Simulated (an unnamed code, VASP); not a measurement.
# PtSe2: VASP beside the unnamed code

One calculation is typed for both programs; each brings its own data sets. How far apart do they land? The cell is taken from a series of runs on this material, whose earlier steps may have relaxed, scaled, displaced or heated it; both programs get it as it stands.

Main program and level: unnamed code; plane waves, with VASP 6.6.1 beside it; PBE.

### 1. Starting point

The cell holds 3 atoms: 1 Pt and 2 Se. Its edges and angles: a = 3.672 Å, b = 3.672 Å, c = 30.460 Å, α = 90.0°, β = 90.0°, γ = 120.0°. Vacuum lies along c.

Coordinates:

```xyz
3
Lattice="3.6720 0.0000 0.0000 -1.8360 3.1801 0.0000 0.0000 0.0000 30.4600" Properties=species:S:1:pos:R:3
Pt    0.0000    2.1200   10.0000
Se    1.8360    1.0600   11.4515
Se    1.8360    1.0600    8.5485
```

### 2. VASP: zone-centre phonons, PBE

Second derivatives magnify differences that forces hide, and they need a tight electronic threshold.

Lines of VASP's logs that name or quote its potential files are left out.

INCAR reads:

```
SYSTEM = PtSe2
PREC = Accurate
ENCUT = 500
EDIFF = 1E-08
NELM = 120
ISMEAR = 1
SIGMA = 0.2
LREAL = .FALSE.
ALGO = Normal
GGA = PE
NBANDS = 17
LASPH = .TRUE.
LORBIT = 11
LWAVE = .FALSE.
LCHARG = .FALSE.
ISIF = 2
LDIPOL = .TRUE.
IDIPOL = 3
DIPOL = 0.5 0.5 0.328
LVHAR = .TRUE.
IBRION = 8
GGA_COMPAT = .FALSE.
NELMDL = -8
KPAR = 2
```

POSCAR reads:

```
PtSe2
1.0
    3.6720087987      0.0000000000      0.0000000000
   -1.8360043993      3.1800529026      0.0000000000
    0.0000000000      0.0000000000     30.4600000000
Pt Se
1 2
Direct
    0.3333333333      0.6666666667      0.3282994091
    0.6666666667      0.3333333333      0.3759527617
    0.6666666667      0.3333333333      0.2806460564
```

KPOINTS reads:

```
Automatic mesh
0
Gamma
15 15 1
0 0 0
```

PAW data sets: Pt and Se (PBE family, release 64).

The run is started by

```
mpirun -np 2 vasp_std
```

Numbers of over 12 decimals in the logs are rounded to 6 here.

What it wrote:

```text
[banner, memory and clock lines left out]
running    2 mpi-ranks, on    1 nodes
 distrk:  each k-point on    1 cores,    2 groups
 distr:  one band on    1 cores,    1 groups

 POSCAR found type information on POSCAR PtSe
 POSCAR found :  2 types and       3 ions
 LDA part: xc-table for (Slater+PW92), standard interpolation
 POSCAR, INCAR and KPOINTS ok, starting setup
 FFT: planning ... GRIDC
 FFT: planning ... GRID_SOFT
 FFT: planning ... GRID
 WAVECAR not read
 entering main loop
       N       E                     dE             d eps       ncg     rms          rms(c)
DAV:   1     0.171592139282E+03    0.17159E+03   -0.66715E+03   918   0.879E+02
DAV:   2     0.597377553734E+01   -0.16562E+03   -0.15800E+03  1562   0.154E+02
DAV:   3    -0.131292011735E+02   -0.19103E+02   -0.18882E+02  1106   0.670E+01
DAV:   4    -0.134831886671E+02   -0.35399E+00   -0.35209E+00  1229   0.106E+01
DAV:   5    -0.134888401456E+02   -0.56515E-02   -0.56508E-02  1263   0.130E+00
DAV:   6    -0.134889930972E+02   -0.15295E-03   -0.15295E-03  1265   0.192E-01
DAV:   7    -0.134889987626E+02   -0.56654E-05   -0.56651E-05  1394   0.313E-02
DAV:   8    -0.134889988994E+02   -0.13681E-06   -0.13668E-06  1276   0.353E-03    0.123E+01
DAV:   9    -0.131625017090E+02    0.32650E+00   -0.46536E+00  1231   0.159E+01    0.825E+00
DAV:  10    -0.130489441498E+02    0.11356E+00   -0.19591E+00  1116   0.128E+01    0.351E+00
DAV:  11    -0.129303223115E+02    0.11862E+00   -0.35704E-01  1113   0.499E+00    0.388E-01
DAV:  12    -0.129299947024E+02    0.32761E-03   -0.25337E-02  1180   0.108E+00    0.204E-01
DAV:  13    -0.129299247757E+02    0.69927E-04   -0.97363E-04  1218   0.215E-01    0.105E-01
DAV:  14    -0.129298974700E+02    0.27306E-04   -0.92438E-05  1207   0.629E-02    0.372E-02
[...]
DAV:  23    -0.129299935474E+02   -0.15482E-05   -0.37154E-08   917   0.668E-04    0.288E-04
DAV:  24    -0.129299939956E+02   -0.44821E-06   -0.91287E-09   951   0.345E-04    0.134E-04
DAV:  25    -0.129299942661E+02   -0.27046E-06   -0.32673E-09   950   0.168E-04    0.384E-05
DAV:  26    -0.129299944124E+02   -0.14633E-06   -0.38428E-10   964   0.106E-04    0.215E-05
DAV:  27    -0.129299945357E+02   -0.12327E-06   -0.24290E-10   940   0.710E-05    0.126E-05
DAV:  28    -0.129299945633E+02   -0.27559E-07    0.77722E-10   953   0.393E-05    0.215E-05
DAV:  29    -0.129299945771E+02   -0.13860E-07    0.76966E-10   765   0.349E-05    0.536E-06
DAV:  30    -0.129299945792E+02   -0.20775E-08    0.86344E-10   942   0.102E-05
   1 F= -.12929995E+02 E0= -.12929103E+02  d E =-.267449E-02
 Linear response reoptimize wavefunctions to high precision
DAV:   1    -0.129299945809E+02   -0.16757E-08    0.86518E-10   757   0.688E-06
DAV:   2    -0.129299945808E+02    0.31832E-10    0.86656E-10   979   0.153E-06
 Linear response DOF=           4
 Linear response progress:
  Degree of freedom:   1/  4
       N       E                     dE             d eps       ncg     rms          rms(c)
RMM:   1    -0.257446283515E+00   -0.25745E+00   -0.27606E-01  7003   0.326E+00
RMM:   2    -0.252424356206E+00    0.50219E-02   -0.70964E-03  5956   0.484E-01    0.182E-01
RMM:   3    -0.252468655498E+00   -0.44299E-04   -0.37638E-04  5831   0.110E-01    0.111E-01
RMM:   4    -0.253090385309E+00   -0.62173E-03   -0.57476E-04  6182   0.125E-01    0.219E-02
RMM:   5    -0.253045380033E+00    0.45005E-04   -0.23557E-05  6169   0.335E-02    0.850E-03
RMM:   6    -0.253039648105E+00    0.57319E-05   -0.40602E-06  6394   0.117E-02    0.164E-03
RMM:   7    -0.253027125798E+00    0.12522E-04   -0.23239E-06  6538   0.534E-03    0.981E-04
RMM:   8    -0.253019676698E+00    0.74491E-05   -0.31943E-06  6459   0.157E-03    0.189E-04
RMM:   9    -0.253018547690E+00    0.11290E-05   -0.19110E-06  6970   0.411E-04    0.972E-05
RMM:  10    -0.253017736309E+00    0.81138E-06   -0.28931E-07  6656   0.200E-04    0.257E-05
RMM:  11    -0.253018007358E+00   -0.27105E-06   -0.11833E-07  7220   0.768E-05    0.172E-05
RMM:  12    -0.253018250763E+00   -0.24341E-06    0.87043E-08  6804   0.471E-05    0.315E-06
RMM:  13    -0.253018316661E+00   -0.65898E-07    0.23700E-08  7095   0.304E-05    0.191E-06
RMM:  14    -0.253018293250E+00    0.23412E-07    0.82780E-09  6606   0.250E-05    0.374E-07
RMM:  15    -0.253018298926E+00   -0.56766E-08    0.62006E-09  5047   0.229E-05    0.134E-07
 first order change of Fermi-energy   0.33562E-04
 force on displaced ion       1 direction 1 :  -3.285  -0.005   0.000
 Linear response progress:
  Degree of freedom:   2/  4
       N       E                     dE             d eps       ncg     rms          rms(c)
RMM:   1    -0.314163052762E+00   -0.31416E+00   -0.34785E-01  2219   0.347E+00
RMM:   2    -0.301552872250E+00    0.12610E-01   -0.14831E-02  1569   0.712E-01    0.656E-01
RMM:   3    -0.319407806441E+00   -0.17855E-01   -0.11194E-01  1753   0.113E+00    0.897E-01
RMM:   4    -0.275355837371E+00    0.44052E-01   -0.29044E-02  1582   0.627E-01    0.119E-01
RMM:   5    -0.275472197188E+00   -0.11636E-03   -0.13730E-03  1592   0.162E-01    0.350E-02
RMM:   6    -0.275634051146E+00   -0.16185E-03   -0.40075E-05  1623   0.284E-02    0.222E-02
RMM:   7    -0.275760493108E+00   -0.12644E-03   -0.12216E-05  1633   0.175E-02    0.494E-03
RMM:   8    -0.275772279241E+00   -0.11786E-04   -0.12804E-06  1619   0.408E-03    0.321E-03
RMM:   9    -0.275817379096E+00   -0.45100E-04   -0.56708E-06  1603   0.755E-03    0.162E-03
RMM:  10    -0.275836362850E+00   -0.18984E-04   -0.59405E-07  1658   0.309E-03    0.898E-04
RMM:  11    -0.275857055849E+00   -0.20693E-04    0.11257E-06  1638   0.305E-03    0.471E-04
RMM:  12    -0.275861808882E+00   -0.47530E-05    0.54489E-06  1679   0.883E-04    0.300E-04
RMM:  13    -0.275870254561E+00   -0.84457E-05   -0.54698E-06  1702   0.147E-03    0.141E-04
RMM:  14    -0.275869430372E+00    0.82419E-06    0.38412E-06  1738   0.590E-04    0.102E-04
RMM:  15    -0.275867863654E+00    0.15667E-05   -0.17633E-06  1758   0.478E-04    0.585E-05
RMM:  16    -0.275866838267E+00    0.10254E-05    0.22829E-06  1744   0.268E-04    0.554E-05
RMM:  17    -0.275865283565E+00    0.15547E-05   -0.19987E-06  1752   0.199E-04    0.240E-05
RMM:  18    -0.275864672529E+00    0.61104E-06   -0.31393E-07  1694   0.796E-05    0.664E-06
RMM:  19    -0.275864291395E+00    0.38113E-06   -0.38358E-07  1705   0.665E-05    0.491E-06
RMM:  20    -0.275864258348E+00    0.33047E-07   -0.43017E-08  1673   0.400E-05    0.111E-06
RMM:  21    -0.275864260697E+00   -0.23494E-08    0.73829E-08  1507   0.292E-05    0.109E-06
 first order change of Fermi-energy   0.30091E+00
 force on displaced ion       1 direction 3 :  -0.000   0.000  -3.624
 Linear response progress:
  Degree of freedom:   3/  4
       N       E                     dE             d eps       ncg     rms          rms(c)
RMM:   1    -0.747488415496E-01   -0.74749E-01    0.52496E-02  9305   0.149E+00
RMM:   2    -0.738698246513E-01    0.87902E-03   -0.22816E-03  5952   0.241E-01    0.947E-02
RMM:   3    -0.738151786303E-01    0.54646E-04   -0.12230E-04  6233   0.544E-02    0.544E-02
RMM:   4    -0.738237022545E-01   -0.85236E-05   -0.37499E-05  6622   0.349E-02    0.811E-03
RMM:   5    -0.738347971133E-01   -0.11095E-04    0.11229E-07  6903   0.767E-03    0.249E-03
RMM:   6    -0.738351634294E-01   -0.36632E-06    0.36523E-07  6919   0.268E-03    0.150E-03
RMM:   7    -0.738349729677E-01    0.19046E-06    0.41057E-07  6816   0.138E-03    0.430E-04
RMM:   8    -0.738345804158E-01    0.39255E-06    0.37391E-07  6948   0.538E-04    0.879E-05
RMM:   9    -0.738346607928E-01   -0.80377E-07    0.56041E-08  7082   0.135E-04    0.424E-05
RMM:  10    -0.738347248629E-01   -0.64070E-07    0.25991E-10  6949   0.696E-05    0.208E-05
RMM:  11    -0.738347679925E-01   -0.43130E-07   -0.15618E-08  6850   0.495E-05    0.516E-06
RMM:  12    -0.738347743866E-01   -0.63942E-08   -0.43011E-09  7052   0.293E-05    0.212E-06
 first order change of Fermi-energy   0.26645E-04
 force on displaced ion       2 direction 1 :  -2.345  -0.002   0.003
 Linear response progress:
  Degree of freedom:   4/  4
       N       E                     dE             d eps       ncg     rms          rms(c)
RMM:   1    -0.116283864891E+00   -0.11628E+00    0.94427E-02  2484   0.159E+00
RMM:   2    -0.112735241929E+00    0.35486E-02   -0.45934E-03  1594   0.423E-01    0.322E-01
RMM:   3    -0.116520949684E+00   -0.37857E-02   -0.24371E-02  1717   0.529E-01    0.440E-01
RMM:   4    -0.107185878751E+00    0.93351E-02   -0.57875E-03  1646   0.286E-01    0.107E-01
RMM:   5    -0.107109908494E+00    0.75970E-04   -0.35654E-04  1618   0.835E-02    0.249E-02
RMM:   6    -0.107214770986E+00   -0.10486E-03   -0.17745E-05  1632   0.203E-02    0.116E-02
RMM:   7    -0.107290510657E+00   -0.75740E-04   -0.56557E-06  1617   0.135E-02    0.671E-03
RMM:   8    -0.107352195030E+00   -0.61684E-04   -0.18483E-06  1650   0.574E-03    0.215E-03
RMM:   9    -0.107388113960E+00   -0.35919E-04   -0.93918E-07  1614   0.288E-03    0.124E-03
RMM:  10    -0.107440279974E+00   -0.52166E-04   -0.19198E-06  1629   0.369E-03    0.603E-04
RMM:  11    -0.107461662886E+00   -0.21383E-04   -0.15849E-07  1594   0.165E-03    0.263E-04
RMM:  12    -0.107469207686E+00   -0.75448E-05    0.21874E-06  1697   0.846E-04    0.180E-04
RMM:  13    -0.107472185216E+00   -0.29775E-05    0.31213E-06  1721   0.868E-04    0.870E-05
RMM:  14    -0.107472574572E+00   -0.38936E-06    0.47384E-07  1744   0.404E-04    0.601E-05
[...]
RMM:  18    -0.107469507546E+00    0.55249E-06   -0.12071E-07  1732   0.801E-05    0.516E-06
RMM:  19    -0.107469359011E+00    0.14854E-06   -0.24481E-08  1683   0.502E-05    0.316E-06
RMM:  20    -0.107469347868E+00    0.11143E-07    0.57327E-08  1548   0.396E-05    0.120E-06
RMM:  21    -0.107469380508E+00   -0.32639E-07   -0.16032E-08  1519   0.348E-05    0.923E-07
RMM:  22    -0.107469435660E+00   -0.55152E-07   -0.10846E-08  1527   0.332E-05    0.823E-07
RMM:  23    -0.107469484188E+00   -0.48528E-07   -0.15165E-08  1440   0.313E-05    0.407E-07
RMM:  24    -0.107469516307E+00   -0.32119E-07   -0.19165E-08  1483   0.312E-05    0.231E-07
RMM:  25    -0.107469534064E+00   -0.17758E-07   -0.16650E-08  1337   0.308E-05    0.769E-08
 first order change of Fermi-energy  -0.76429E+00
 force on displaced ion       2 direction 3 :   0.000  -0.000  -7.096
 Linear response finished
```

OUTCAR, selected parts (step 2):

```text
ion  position               nearest neighbor table
   1  0.333  0.667  0.328-   2 2.57   2 2.57   2 2.57   3 2.57   3 2.57   3 2.57
   2  0.667  0.333  0.376-   1 2.57   1 2.57   1 2.57
   3  0.667  0.333  0.281-   1 2.57   1 2.57   1 2.57

  LATTYP: Found a hexagonal cell.
 ALAT       =     3.6720087987
 C/A-ratio  =     8.2951870951

 Subroutine GETGRP returns: Found 12 space group operations
 (whereof  6 operations were pure point group operations)

The static configuration has the point symmetry C_3v.
 The point group associated with its full space group is D_3h.

 Found     27 irreducible k-points:

   k-points           NKPTS =     27   k-points in BZ     NKDIM =     27   number of bands    NBANDS=     17

   dimension x,y,z NGX =    28 NGY =   28 NGZ =  224
   dimension x,y,z NGXF=    56 NGYF=   56 NGZF=  448

   ENCUT  =  500.0 eV  36.75 Ry    6.06 a.u.   6.69  6.69 55.54*2*pi/ulx,y,z

   NELECT =      22.0000    total number of electrons

 k-points in reciprocal lattice and weights: Automatic mesh
   0.00000000  0.00000000  0.00000000       0.004
   0.06666667  0.00000000  0.00000000       0.027
   0.13333333  0.00000000  0.00000000       0.027
   0.20000000 -0.00000000  0.00000000       0.027
   0.26666667  0.00000000  0.00000000       0.027
   0.33333333 -0.00000000  0.00000000       0.027
   0.40000000 -0.00000000  0.00000000       0.027
   0.46666667 -0.00000000  0.00000000       0.027
   0.06666667  0.06666667  0.00000000       0.027
[...]
0.33333333  0.26666667  0.00000000       0.053
   0.33333333  0.33333333  0.00000000       0.009

 dipolmoment           0.000000      0.000000      0.000000 electrons x Angstroem

 average (electrostatic) potential at core
       1 -77.3384       2 -62.1371       3 -62.1371

  Total       -0.3859524     -0.3859524     -0.0114489     -0.0000000      0.0000000      0.0000000
  in kB       -1.7385066     -1.7385066     -0.0515710     -0.0000000      0.0000000      0.0000000
  external PRESSURE =      -1.1761947 kB  Pullay stress =       0.0000000 kB

  energy-cutoff  :      500.00
  volume of cell :      355.69
      direct lattice vectors                 reciprocal lattice vectors
     3.672008799  0.000000000  0.000000000     0.272330502  0.157230089  0.000000000
    -1.836004399  3.180052903  0.000000000     0.000000000  0.314460177  0.000000000
     0.000000000  0.000000000 30.460000000     0.000000000  0.000000000  0.032829941

 POSITION                                       TOTAL-FORCE (eV/Angst)
 -----------------------------------------------------------------------------------
     -0.00000      2.12004     10.00000         0.000000     -0.000000     -0.000000
      1.83600      1.06002     11.45152        -0.000000      0.000000      0.000636
      1.83600      1.06002      8.54848        -0.000000      0.000000     -0.000636
 -----------------------------------------------------------------------------------
    total drift:                                0.000000     -0.000000     -0.000001

 Eigenvectors and eigenvalues of the dynamical matrix
 ----------------------------------------------------

   1 f  =    5.739118 THz    36.059940 2PiTHz  191.436359 cm-1    23.735073 meV
             X         Y         Z           dx          dy          dz
     -0.000000  2.120035 10.000000    -0.000000   -0.000000   -0.000000
      1.836004  1.060018 11.451521    -0.000000   -0.000000   -0.707107
      1.836004  1.060018  8.548479     0.000000    0.000000    0.707107

   2 f  =    3.987329 THz    25.053128 2PiTHz  133.002982 cm-1    16.490261 meV
             X         Y         Z           dx          dy          dz
     -0.000000  2.120035 10.000000    -0.000000   -0.000000    0.549310
      1.836004  1.060018 11.451521    -0.000000   -0.000000   -0.590872
      1.836004  1.060018  8.548479     0.000000    0.000000   -0.590872

   3 f  =    3.068343 THz    19.278967 2PiTHz  102.348901 cm-1    12.689641 meV
             X         Y         Z           dx          dy          dz
     -0.000000  2.120035 10.000000     0.000000   -0.000000    0.000000
      1.836004  1.060018 11.451521    -0.470204   -0.528118   -0.000000
      1.836004  1.060018  8.548479     0.470204    0.528118    0.000000

   4 f  =    3.068343 THz    19.278967 2PiTHz  102.348901 cm-1    12.689641 meV
             X         Y         Z           dx          dy          dz
     -0.000000  2.120035 10.000000    -0.000000   -0.000000   -0.000000
      1.836004  1.060018 11.451521     0.528118   -0.470204   -0.000000
      1.836004  1.060018  8.548479    -0.528118    0.470204   -0.000000

   5 f  =    3.036513 THz    19.078972 2PiTHz  101.287160 cm-1    12.558002 meV
             X         Y         Z           dx          dy          dz
     -0.000000  2.120035 10.000000    -0.444258   -0.498981    0.000000
      1.836004  1.060018 11.451521     0.349867    0.392963   -0.000000
      1.836004  1.060018  8.548479     0.349867    0.392963    0.000000

   6 f  =    3.036513 THz    19.078972 2PiTHz  101.287160 cm-1    12.558002 meV
             X         Y         Z           dx          dy          dz
     -0.000000  2.120035 10.000000     0.498981   -0.444258   -0.000000
      1.836004  1.060018 11.451521    -0.392963    0.349867   -0.000000
      1.836004  1.060018  8.548479    -0.392963    0.349867   -0.000000

   7 f/i=    0.003110 THz     0.019543 2PiTHz    0.103752 cm-1     0.012864 meV
             X         Y         Z           dx          dy          dz
     -0.000000  2.120035 10.000000    -0.528972   -0.523299    0.000000
      1.836004  1.060018 11.451521    -0.335842   -0.332240    0.000000
      1.836004  1.060018  8.548479    -0.335842   -0.332240   -0.000000

   8 f/i=    0.003110 THz     0.019543 2PiTHz    0.103752 cm-1     0.012864 meV
             X         Y         Z           dx          dy          dz
     -0.000000  2.120035 10.000000     0.523299   -0.528972    0.000000
      1.836004  1.060018 11.451521     0.332240   -0.335842    0.000000
      1.836004  1.060018  8.548479     0.332240   -0.335842    0.000000

   9 f/i=    0.607227 THz     3.815318 2PiTHz   20.254905 cm-1     2.511287 meV
             X         Y         Z           dx          dy          dz
     -0.000000  2.120035 10.000000    -0.000000    0.000000    0.835619
      1.836004  1.060018 11.451521    -0.000000    0.000000    0.388421
      1.836004  1.060018  8.548479    -0.000000    0.000000    0.388421

 ELASTIC MODULI CONTR FROM IONIC RELAXATION (kBar)
 Direction    XX          YY          ZZ          XY          YZ          ZX
 --------------------------------------------------------------------------------
 XX        -175.8752    -85.0916   -168.4567     -0.0000      0.0000     -0.0000
 YY         -85.0916   -175.8752   -168.4567     -0.0000      0.0000      0.0000
 ZZ        -168.4567   -168.4567   -217.4811     -0.0000      0.0000     -0.0000
 XY          -0.0000     -0.0000     -0.0000    -45.3918      0.0000      0.0000
 YZ           0.0000      0.0000      0.0000      0.0000    -54.8549     -0.0000
 ZX          -0.0000      0.0000     -0.0000      0.0000     -0.0000    -54.3760
 --------------------------------------------------------------------------------

 vacuum level on the upper side and lower side of the slab         1.894         1.894
```

Energies printed during the response cycles are not total energies of the cell.

### Rerun: the dipole correction in a response run

The input of VASP's phonon run in step 2 combines linear response (IBRION = 8) with the dipole correction (LDIPOL). VASP doesn't warn of that, but in this version the combination can spoil the modes that move atoms along the normal. The modes show it: a free slab can be moved in any direction at no cost, so three of them must be zero, yet only two lie within 10 cm⁻¹ of zero.

The rerun leaves the dipole correction out. Changes to INCAR:

```diff
-LDIPOL = .TRUE.
-IDIPOL = 3
-DIPOL = 0.5 0.5 0.328
-LVHAR = .TRUE.
-KPAR = 2
+KPAR = 8
```

KPAR shares the k points among the ranks. Before and after:

| run | LDIPOL |
| --- | --- |
| first run | on |
| rerun | off |
| finite displacements | on |

The modes in cm⁻¹, with imaginary ones negative and each column sorted, so that a row need not be the same vibration throughout:

| no. | first run | rerun | finite displacements |
| --- | --- | --- | --- |
| 1 | -20.3 | -0.1 | -0.1 |
| 2 | -0.1 | -0.1 | -0.1 |
| 3 | -0.1 | -0.1 | 0.0 |
| 4 | 101.3 | 101.3 | 101.7 |
| 5 | 101.3 | 101.3 | 101.7 |
| 6 | 102.3 | 102.3 | 101.9 |
| 7 | 102.3 | 102.3 | 101.9 |
| 8 | 133.0 | 127.2 | 125.4 |
| 9 | 191.4 | 191.0 | 191.0 |

Finite displacements (IBRION = 6) are an independent check, and do work with the dipole correction. Row by row, the rerun and that check differ by at most 1.8 cm⁻¹. The first run was on 2 MPI ranks of Intel Xeon 6975P-C (Granite Rapids), shared host. The new runs used another build of VASP 6.6.1, on 8 MPI ranks of AMD EPYC (Zen 3) in a virtual machine, shared host.

Row by row, the first run and the rerun differ most at no. 1 (-20.3 against -0.1 cm⁻¹) and no. 8 (133.0 against 127.2 cm⁻¹). The new values replace the first ones. The other numbers above are still those of the first settings.

(Continued in part 2 of 2.)

[Lines on the potential files, build, host, timing and source positions are cut from VASP's logs without a mark.]

[Logs are printed without paths, hosts, clocks, repeated set-up lines and the standing remarks that a program may print on its own settings, such as how far it seeks lower states.]

[Hosts, paths, dates, database ids (printed as entryN), source tags and the programs' standing remarks are cut or masked in the printed files.]

[VASP runs that did not converge can be left out without a line of their own.]
